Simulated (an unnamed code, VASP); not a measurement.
# Cross-check of TiO2 between VASP and the unnamed code, part 2 of 2

Wanted: the spread between two codes on one cell, functional and k mesh. The cell is taken from a series of runs on this material, whose earlier steps may have relaxed, scaled, displaced or heated it; both programs get it as it stands.

VASP 6.6.1 and the unnamed code.

So far: Starting point; the unnamed code: G0W0 gap, LDA.

**3. VASP: G0W0 gap, LDA**

Level of this step: G0W0 on LDA, no spin polarisation; plane waves and PAW (Ti_sv_GW, O_GW) (VASP).

The same cell, functional (in two slightly different forms) and mesh now go to VASP, with its own data sets.

Lines of VASP's logs that name or quote its potential files are left out.

The run reads the wave functions of an earlier VASP run, which isn't shown here.

File INCAR:

```
SYSTEM = TiO2
PREC = Accurate
ENCUT = 440
ISMEAR = 0
SIGMA = 0.01
LREAL = .FALSE.
GGA = CA
NBANDS = 512
LASPH = .TRUE.
ALGO = EVGW0
NELMGW = 1
ENCUTGW = 140
NOMEGA = 64
PRECFOCK = Fast
NBANDSGW = 64
LWAVE = .FALSE.
LCHARG = .FALSE.
```

File POSCAR:

```
TiO2
1.0
    4.6817100365      0.0000000000      0.0000000000
    0.0000000000      5.6852080232      0.0000000000
    0.0000000000      0.0000000000      5.0564727658
Ti O
4 8
Direct
    0.5000000000      0.6796976742      0.7500000000
    0.0000000000      0.8203023258      0.2500000000
    0.5000000000      0.3203023258      0.2500000000
    0.0000000000      0.1796976742      0.7500000000
    0.7256580877      0.6292590139      0.0816605132
    0.2256580877      0.8707409861      0.9183394868
    0.7743419123      0.8707409861      0.5816605132
    0.2743419123      0.6292590139      0.4183394868
    0.7256580877      0.3707409861      0.5816605132
    0.2256580877      0.1292590139      0.4183394868
    0.7743419123      0.1292590139      0.0816605132
    0.2743419123      0.3707409861      0.9183394868
```

File KPOINTS:

```
Automatic mesh
0
Gamma
4 2 4
0 0 0
```

Potentials, in the order of the species: Ti_sv_GW and O_GW (LDA family, release 64).

Started as:

```console
> mpirun -np 16 vasp_std
```

Numbers of over 12 decimals in the logs are rounded to 6 here.

Output:

```text
[banner, memory and clock lines left out]
running   16 mpi-ranks, on    1 nodes
 distrk:  each k-point on   16 cores,    1 groups
 distr:  one band on    1 cores,   16 groups

 POSCAR found type information on POSCAR TiO
 POSCAR found :  2 types and      12 ions
|                                                                             |
|           W    W    AA    RRRRR   N    N  II  N    N   GGGG   !!!           |
|           W    W   A  A   R    R  NN   N  II  NN   N  G    G  !!!           |
|           W    W  A    A  R    R  N N  N  II  N N  N  G       !!!           |
|           W WW W  AAAAAA  RRRRR   N  N N  II  N  N N  G  GGG   !            |
|           WW  WW  A    A  R   R   N   NN  II  N   NN  G    G                |
|           W    W  A    A  R    R  N    N  II  N    N   GGGG   !!!           |
|                                                                             |
|     For optimal performance we recommend to set                             |
|       NCORE = 2 up to number-of-cores-per-socket                            |
|     NCORE specifies how many cores store one orbital (NPAR=cpu/NCORE).      |
|     This setting can greatly improve the performance of VASP for DFT.       |
|     The default, NCORE=1 might be grossly inefficient on modern             |
|     multi-core architectures or massively parallel machines. Do your [...]  |
|     Unfortunately you need to use the default for GW and RPA                |
|     calculations (for HF NCORE is supported but not extensively tested      |
|     yet).                                                                   |
|                                                                             |

|                                                                             |
|           W    W    AA    RRRRR   N    N  II  N    N   GGGG   !!!           |
|           W    W   A  A   R    R  NN   N  II  NN   N  G    G  !!!           |
|           W    W  A    A  R    R  N N  N  II  N N  N  G       !!!           |
|           W WW W  AAAAAA  RRRRR   N  N N  II  N  N N  G  GGG   !            |
|           WW  WW  A    A  R   R   N   NN  II  N   NN  G    G                |
|           W    W  A    A  R    R  N    N  II  N    N   GGGG   !!!           |
|                                                                             |
|     The default for ENCUTGWSOFT is different in this version of VASP.       |
|     please manually set ENCUTGWSOFT =140 in the INCAR file.                 |
|                                                                             |

 LDA part: xc-table for (Slater(with rela. corr.)+CA(PZ))
 , standard interpolation
 found WAVECAR, reading the header
 POSCAR, INCAR and KPOINTS ok, starting setup
 FFT: planning ... GRIDC
 FFT: planning ... GRID_SOFT
 FFT: planning ... GRID
 reading WAVECAR
 the WAVECAR file was read successfully
 initial charge from wavefunction

 The Fermi energy was updated, please check that it is located mid-gap
 values below the HOMO (VB) or above the LUMO (CB) will cause erroneous energies
 E-fermi :   4.5776

 calculate exact exchange contribution
 the WAVEDER file was read successfully
energies w=
    0.000    0.000    1.001    0.000    2.000    0.000    2.994    0.000
    3.982    0.000    4.962    0.000    5.931    0.000    6.889    0.000
    7.835    0.000    8.769    0.000    9.689    0.000   10.597    0.000
   11.492    0.000   12.376    0.000   13.248    0.000   14.110    0.000
   14.963    0.000   15.808    0.000   16.647    0.000   17.481    0.000
   18.313    0.000   19.143    0.000   19.973    0.000   20.806    0.000
   21.644    0.000   22.488    0.000   23.341    0.000   24.206    0.000
   25.085    0.000   25.982    0.000   26.898    0.000   27.838    0.000
   28.805    0.000   29.804    0.000   30.839    0.000   31.916    0.000
   33.039    0.000   34.216    0.000   35.455    0.000   36.764    0.000
   38.152    0.000   39.633    0.000   41.219    0.000   42.926    0.000
   44.775    0.000   46.788    0.000   48.993    0.000   51.425    0.000
   54.126    0.000   57.149    0.000   60.561    0.000   64.449    0.000
   68.925    0.000   74.139    0.000   80.294    0.000   87.675    0.000
   96.688    0.000  107.941    0.000  122.379    0.000  141.560    0.000
  168.242    0.000  207.828    0.000  272.522    0.000  396.958    0.000
 responsefunction array rank=     528
 LDA part: xc-table for (Slater(with rela. corr.)+CA(PZ))
 , standard interpolation

 allocating   4 responsefunctions rank=   528
 shmem allocating  64 responsefunctions rank=   528
 response function shared by NCSHMEM nodes    1
 Doing            4  frequencies on each core in blocks of           64
NQ=   1    0.0000    0.0000    0.0000,
|.........|.........|.........|.........|.........|.........|.........|.........
 performed       2605000 updates of chi_q(r,r)
 total number of BLAS operations       5441.88 Gflops
NQ=   2    0.2500    0.0000    0.0000,
|.........|.........|.........|.........|.........|.........|.........|.........
 performed       5865000 updates of chi_q(r,r)
 total number of BLAS operations      12199.57 Gflops
NQ=   3    0.5000    0.0000    0.0000,
|.........|.........|.........|.........|.........|.........|.........|.........
 performed       8470000 updates of chi_q(r,r)
 total number of BLAS operations      17368.09 Gflops
NQ=   4    0.0000    0.5000    0.0000,
|.........|.........|.........|.........|.........|.........|.........|.........
 performed      11075000 updates of chi_q(r,r)
 total number of BLAS operations      22536.60 Gflops
NQ=   5    0.2500    0.5000    0.0000,
|.........|.........|.........|.........|.........|.........|.........|.........
 performed      14335000 updates of chi_q(r,r)
 total number of BLAS operations      29162.18 Gflops
NQ=   6    0.5000    0.5000    0.0000,
|.........|.........|.........|.........|.........|.........|.........|.........
 performed      16940000 updates of chi_q(r,r)
 total number of BLAS operations      34289.27 Gflops
NQ=   7    0.0000    0.0000    0.2500,
|.........|.........|.........|.........|.........|.........|.........|.........
 performed      20200000 updates of chi_q(r,r)
 total number of BLAS operations      41126.86 Gflops
NQ=   8    0.2500    0.0000    0.2500,
|.........|.........|.........|.........|.........|.........|.........|.........
 performed      23722000 updates of chi_q(r,r)
 total number of BLAS operations      48543.09 Gflops
NQ=   9    0.5000    0.0000    0.2500,
|.........|.........|.........|.........|.........|.........|.........|.........
 performed      26982000 updates of chi_q(r,r)
 total number of BLAS operations      55168.67 Gflops
NQ=  10    0.0000    0.5000    0.2500,
|.........|.........|.........|.........|.........|.........|.........|.........
 performed      30242000 updates of chi_q(r,r)
 total number of BLAS operations      61899.84 Gflops
NQ=  11    0.2500    0.5000    0.2500,
|.........|.........|.........|.........|.........|.........|.........|.........
 performed      33764000 updates of chi_q(r,r)
 total number of BLAS operations      69058.13 Gflops
NQ=  12    0.5000    0.5000    0.2500,
|.........|.........|.........|.........|.........|.........|.........|.........
 performed      37024000 updates of chi_q(r,r)
 total number of BLAS operations      75371.96 Gflops
NQ=  13    0.0000    0.0000    0.5000,
|.........|.........|.........|.........|.........|.........|.........|.........
 performed      39629000 updates of chi_q(r,r)
 total number of BLAS operations      80707.87 Gflops
NQ=  14    0.2500    0.0000    0.5000,
|.........|.........|.........|.........|.........|.........|.........|.........
 performed      42889000 updates of chi_q(r,r)
 total number of BLAS operations      87492.14 Gflops
NQ=  15    0.5000    0.0000    0.5000,
|.........|.........|.........|.........|.........|.........|.........|.........
 performed      45494000 updates of chi_q(r,r)
 total number of BLAS operations      93214.43 Gflops
NQ=  16    0.0000    0.5000    0.5000,
|.........|.........|.........|.........|.........|.........|.........|.........
 performed      48099000 updates of chi_q(r,r)
 total number of BLAS operations      98763.32 Gflops
NQ=  17    0.2500    0.5000    0.5000,
|.........|.........|.........|.........|.........|.........|.........|.........
 performed      51359000 updates of chi_q(r,r)
 total number of BLAS operations     105494.49 Gflops
NQ=  18    0.5000    0.5000    0.5000,
|.........|.........|.........|.........|.........|.........|.........|.........
 performed      53964000 updates of chi_q(r,r)
 total number of BLAS operations     110621.57 Gflops
 resolving degeneracies of screened two electron integrals

 calculate QP shifts <psi_nk| G(iteration)W_0 |psi_nk>: iteration 1
 entering main loop
```

OUTCAR, selected parts (step 3):

```text
ion  position               nearest neighbor table
   1  0.500  0.680  0.750-   6 1.89   7 1.89   5 2.00   8 2.00   9 2.22  12 2.22
   2  0.000  0.820  0.250-   5 1.89   8 1.89   7 2.00   6 2.00  10 2.22  11 2.22
   3  0.500  0.320  0.250-  10 1.89  11 1.89   9 2.00  12 2.00   5 2.22   8 2.22
   4  0.000  0.180  0.750-   9 1.89  12 1.89  11 2.00  10 2.00   6 2.22   7 2.22
   5  0.726  0.629  0.082-   2 1.89   1 2.00   3 2.22
   6  0.226  0.871  0.918-   1 1.89   2 2.00   4 2.22
   7  0.774  0.871  0.582-   1 1.89   2 2.00   4 2.22
   8  0.274  0.629  0.418-   2 1.89   1 2.00   3 2.22
   9  0.726  0.371  0.582-   4 1.89   3 2.00   1 2.22
  10  0.226  0.129  0.418-   3 1.89   4 2.00   2 2.22
  11  0.774  0.129  0.082-   3 1.89   4 2.00   2 2.22
  12  0.274  0.371  0.918-   4 1.89   3 2.00   1 2.22

  LATTYP: Found a simple orthorhombic cell.
 ALAT       =     4.6817100365
 B/A-ratio  =     1.0800482572
 C/A-ratio  =     1.2143443269

 Subroutine GETGRP returns: Found  8 space group operations
 (whereof  2 operations were pure point group operations)

The static configuration has the point symmetry S_2 .
 The point group associated with its full space group is D_2h.

 Found     18 irreducible k-points:

   k-points           NKPTS =     18   k-points in BZ     NKDIM =     32   number of bands    NBANDS=    512

   dimension x,y,z NGX =    32 NGY =   40 NGZ =   36
   dimension x,y,z NGXF=    64 NGYF=   80 NGZF=   72

   ENCUT  =  440.0 eV  32.34 Ry    5.69 a.u.   8.01  9.72  8.65*2*pi/ulx,y,z

   NELECT =      96.0000    total number of electrons

  energy-cutoff  :      440.00
  volume of cell :      134.59
      direct lattice vectors                 reciprocal lattice vectors
     4.681710037  0.000000000  0.000000000     0.213597167  0.000000000  0.000000000
     0.000000000  5.685208023  0.000000000     0.000000000  0.175895059  0.000000000
     0.000000000  0.000000000  5.056472766     0.000000000  0.000000000  0.197766318

 k-points in reciprocal lattice and weights: Automatic mesh
   0.00000000  0.00000000  0.00000000       0.031
   0.25000000  0.00000000  0.00000000       0.062
   0.50000000  0.00000000  0.00000000       0.031
   0.00000000  0.50000000  0.00000000       0.031
   0.25000000  0.50000000  0.00000000       0.062
   0.50000000  0.50000000  0.00000000       0.031
   0.00000000  0.00000000  0.25000000       0.062
   0.25000000  0.00000000  0.25000000       0.125
   0.50000000  0.00000000  0.25000000       0.062
[...]
0.25000000  0.50000000  0.50000000       0.062
   0.50000000  0.50000000  0.50000000       0.031

 E-fermi :   4.5776

 QP shifts <psi_nk| G(iteration)W_0 |psi_nk>: iteration 1
 for sc-GW calculations column KS-energies equals QP-energies in previous step
 and V_xc(KS)=  KS-energies - (<T + V_ion + V_H > + <T+V_H+V_ion>^1  + <V_x>^1)
 k-point   1 :       0.0000    0.0000    0.0000
  band No.  KS-energies  QP-energies   sigma(KS)   V_xc(KS)     V^pw_x(r,r')   Z            occupation Imag(sigma)
    ...
     45       2.7763       2.6526     -19.4464     -19.2678     -23.7859       0.6927       2.0000       0.3259
     46       2.9443       2.8652     -20.2918     -20.1805     -24.3821       0.7106       2.0000       0.2672
     47       3.2966       3.1750     -19.9229     -19.7495     -24.2546       0.7011       2.0000       0.2946
     48       3.4489       3.3062     -20.0201     -19.8166     -24.5819       0.7011       2.0000       0.3006
     49       5.7664       7.3463     -17.7180     -19.9720     -11.1555       0.7009       0.0000      -0.3463
     50       5.7701       7.3474     -17.7896     -20.0318     -11.3931       0.7035       0.0000      -0.3329
     51       5.9190       7.4948     -17.7262     -19.9829     -11.1018       0.6982       0.0000      -0.3541
     52       5.9269       7.5192     -17.9089     -20.1884     -11.3384       0.6985       0.0000      -0.3484
    ...

 k-point   2 :       0.2500    0.0000    0.0000
  band No.  KS-energies  QP-energies   sigma(KS)   V_xc(KS)     V^pw_x(r,r')   Z            occupation Imag(sigma)
    ...
     45       2.5296       2.4572     -19.8623     -19.7591     -23.9799       0.7022       2.0000       0.3024
     46       2.9159       2.7701     -19.4438     -19.2340     -23.9477       0.6951       2.0000       0.3224
     47       2.9691       2.9222     -19.7045     -19.6372     -23.7098       0.6972       2.0000       0.2943
     48       3.2252       3.1167     -19.8287     -19.6736     -24.1443       0.6993       2.0000       0.3003
     49       5.8815       7.4454     -17.8318     -20.0675     -11.3322       0.6995       0.0000      -0.3492
     50       5.9645       7.5274     -17.8154     -20.0575     -11.2353       0.6971       0.0000      -0.3547
     51       5.9977       7.5335     -17.9384     -20.1316     -11.7379       0.7003       0.0000      -0.3342
     52       6.2273       7.7706     -18.0661     -20.3003     -11.5319       0.6908       0.0000      -0.3699
    ...

 k-point   3 :       0.5000    0.0000    0.0000
  band No.  KS-energies  QP-energies   sigma(KS)   V_xc(KS)     V^pw_x(r,r')   Z            occupation Imag(sigma)
    ...
     45       2.7489       2.6501     -19.4992     -19.3567     -23.7194       0.6930       2.0000       0.3223
     46       2.7489       2.6501     -19.4992     -19.3567     -23.7194       0.6930       2.0000       0.3223
     47       3.1176       3.0272     -19.8216     -19.6921     -24.1252       0.6980       2.0000       0.3012
     48       3.1176       3.0272     -19.8216     -19.6921     -24.1252       0.6980       2.0000       0.3012
     49       6.0588       7.5861     -17.9983     -20.1946     -11.6425       0.6954       0.0000      -0.3527
     50       6.0588       7.5861     -17.9983     -20.1946     -11.6425       0.6954       0.0000      -0.3527
     51       6.3321       7.8788     -18.1223     -20.3820     -11.2873       0.6845       0.0000      -0.3976
     52       6.3321       7.8788     -18.1223     -20.3820     -11.2873       0.6845       0.0000      -0.3976
    ...

 k-point   4 :       0.0000    0.5000    0.0000
  band No.  KS-energies  QP-energies   sigma(KS)   V_xc(KS)     V^pw_x(r,r')   Z            occupation Imag(sigma)
    ...
     45       2.2225       2.1209     -19.0559     -18.9096     -23.4752       0.6942       2.0000       0.3568
     46       2.2225       2.1209     -19.0559     -18.9096     -23.4752       0.6942       2.0000       0.3568
     47       3.2372       3.1083     -19.8243     -19.6401     -24.2308       0.6998       2.0000       0.3019
     48       3.2372       3.1083     -19.8243     -19.6401     -24.2308       0.6998       2.0000       0.3019
     49       5.8071       7.3562     -17.8307     -20.0393     -11.5019       0.7014       0.0000      -0.3331
     50       5.8071       7.3562     -17.8307     -20.0393     -11.5019       0.7014       0.0000      -0.3331
     51       6.2889       7.7917     -18.4628     -20.6497     -12.0798       0.6872       0.0000      -0.3761
     52       6.2889       7.7917     -18.4628     -20.6497     -12.0798       0.6872       0.0000      -0.3761
    ...

[... 4 further parts left out ...]
```

**4. Differences**

Known differences besides the potentials themselves: the two LDA forms differ slightly; fixed occupations in the unnamed code, narrow Gaussian smearing in VASP; the cutoff is 420 eV in the unnamed code and 440 eV in VASP; VASP's log shows a relativistic correction to its local exchange, the unnamed code's none; the unnamed code integrates over frequency by contour deformation, VASP on a grid of NOMEGA points. Total energies have different zeros and are not compared.

The two programs side by side:

```
                   quantity  unnamed  VASP  difference
  G0W0 gap on the mesh (eV)    3.76  3.91       -0.15
Kohn-Sham gap under it (eV)    2.26  2.26       +0.01
```

**5. Results**

| Quantity | Value |
| --- | --- |
| difference in G0W0 gap on the mesh (G0W0 gap, LDA) | -0.15 eV |

**Reading.** The difference in G0W0 gap on the mesh is -0.15 eV (G0W0 gap, LDA). How closely two codes agree says nothing of how well the functional describes the real material.

**A fault in the set-up: too few frequencies**

The frequency grid of VASP's run of step 3 drew no warning, which doesn't mean that it is fine enough. With NOMEGA = 64 and the range left to VASP, the grid reaches 397 eV, and near 10 eV its points lie 0.91 eV apart. A coarse grid also brings a wide broadening, because the default CSHIFT goes as OMEGAMAX/NOMEGA, and that shifts the quasiparticle levels.

The cure is more frequencies, with the end of the grid's dense part (OMEGAMAX) set by hand. CSHIFT is fixed as well, or the broadening would change with every grid. After a fresh ground state and empty bands, the GW step runs with these changes:

```diff
-NOMEGA = 64
+NOMEGA = 384
+MAXMEM = 1400
+OMEGAMAX = 30
+CSHIFT = 0.2
```

MAXMEM only caps each rank's memory. One finer run alone wouldn't show convergence, so it is part of a series:

| run | NOMEGA | OMEGAMAX (eV) | CSHIFT (eV) | spacing near 10 eV (eV) | gap (eV) |
| --- | --- | --- | --- | --- | --- |
| first run | 64 | default | default | 0.91 | 3.909 |
| the same again | 64 | default | default | 0.91 | 3.909 |
| test | 192 | 30 | 0.4 | 0.31 | 3.792 |
| test | 192 | 30 | 0.2 | 0.31 | 3.761 |
| rerun | 384 | 30 | 0.2 | 0.15 | 3.776 |

Doubling the grid from 192 to 384 points moves the gap by 15 meV. Halving the broadening from 0.4 to 0.2 eV moves it by 31 meV. That leaves about 0.04 eV of doubt from the frequency integration. The first run was on 16 MPI ranks of AMD EPYC 9R45 (Zen 5), shared host. The new runs used another build of VASP 6.6.1, on 32 MPI ranks of AMD EPYC (Zen 5) in a virtual machine, shared host.

The quasiparticle gap on this mesh is 3.78 eV, not 3.91 eV: the first grid put it 0.13 eV (4 %) too high. The GW correction to the starting gap is +1.52 eV in place of +1.65 eV. The smallest direct gap goes from 4.04 to 3.90 eV. Any other number that rests on VASP's first quasiparticle levels is still that of the coarse grid. Convergence in the bands, the response cutoff and the k mesh is a separate matter, which this test doesn't settle.

Beside the unnamed code, whose run is unchanged:

| quantity (eV) | unnamed code | VASP, first | VASP, rerun | difference, first | difference, rerun |
| --- | --- | --- | --- | --- | --- |
| G0W0 gap | 3.76 | 3.91 | 3.78 | -0.15 | -0.01 |

The two programs' G0W0 gaps were 0.15 eV apart, and now are 0.01 eV apart. Most of the first difference came from VASP's frequency grid.

[Lines on the potential files, build, host, timing and source positions are cut from VASP's logs without a mark.]

[Logs are printed without paths, hosts, clocks, repeated set-up lines and the standing remarks that a program may print on its own settings, such as how far it seeks lower states.]

[Hosts, paths, dates, database ids (printed as entryN), source tags and the programs' standing remarks are cut or masked in the printed files.]
